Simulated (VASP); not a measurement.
Write the native input for VASP 6.6.1 that does the following.

* Task: single point
* Functional: PBE
* Potentials or basis: VASP PAW PBE potentials, release 64 (Mg_sv, B)
* Cutoff: 600 eV
* k mesh: 15 × 15 × 12
* Occupations: gaussian, width 0.1 eV
* Spin: no spin polarisation
* Dipole correction: no
* Further INCAR settings: ALGO = Normal; EDIFF = 1e-06; NBANDS = 15

The structure of MgB2 lies in POSCAR:

```
MgB2
1.0
    3.0266753541      0.0000000000      0.0000000000
   -1.5133376771      2.6211777457      0.0000000000
    0.0000000000      0.0000000000      3.5636165281
Mg B
1 2
Direct
    0.0000000000      0.0000000000      0.0000000000
    0.6666666667      0.3333333333      0.5000000000
    0.3333333333      0.6666666667      0.5000000000
```

This cell differs from its parent crystal: biaxial strain in the a-b plane: -1.5 %.

These files were run (other wordings do the same):

INCAR

```
PREC = Accurate
ENCUT = 600
EDIFF = 1E-6
ISMEAR = 0
SIGMA = 0.1
LREAL = F
LASPH = T
NELM = 120
ALGO = Normal
ISIF = 2
LWAVE = F
LCHARG = F
GGA = PE
NBANDS = 15
GGA_COMPAT = F
```

KPOINTS

```
regular mesh
0
Gamma
  15 15 12
```

Potentials or basis: VASP PAW PBE potentials, release 64 (Mg_sv, B).

The run is started by

```console
$ cat potpaw_PBE.64/Mg_sv/POTCAR potpaw_PBE.64/B/POTCAR > POTCAR
$ mpirun -np 1 vasp_std > vasp.out
```

It gave:

* Pressure: 4.4 GPa
* Band gap on the k mesh: zero (band 8 reaches 6.97 eV, above the bottom of band 9 at 3.30 eV)

Caveat: the cell differs from its parent crystal (biaxial strain in the a-b plane: -1.5 %); the cutoff is under 1.25 times the usual one of these potentials, so pressure, stress and relaxed cells hold a basis-set (Pulay) error.

It took 26 s on 1 thread of Intel(R) Xeon(R) 6975P-C (Granite Rapids), on a shared host, peak memory 0.21 GiB.

A second look at the settings:

There is a fault in the input of the VASP run above. ENCUT = 600 eV leaves little margin over the default cutoff (ENMAX) of the Mg_sv potential. An incomplete basis shows most in the stress, where it acts as a false pressure (Pulay stress), and so also in a relaxed cell. The usual choice for stresses is about 1.3 times the largest ENMAX.

So the calculation was run again with this line in the INCAR, and nothing else changed:

```
ENCUT = 650
```

|  | first run | second run |
| --- | --- | --- |
| pressure (GPa) | 4.41 | 4.21 |

With the change the pressure falls by 0.20 GPa. As far as this setting goes, the second run's values are the better ones. The other settings and the input cell are as before, and weren't tested.

Both runs used VASP 6.6.1, the later one in a build with local bug fixes that don't change this comparison. The second took 54 s on one core of an Intel Xeon 6975P-C, on a shared host.
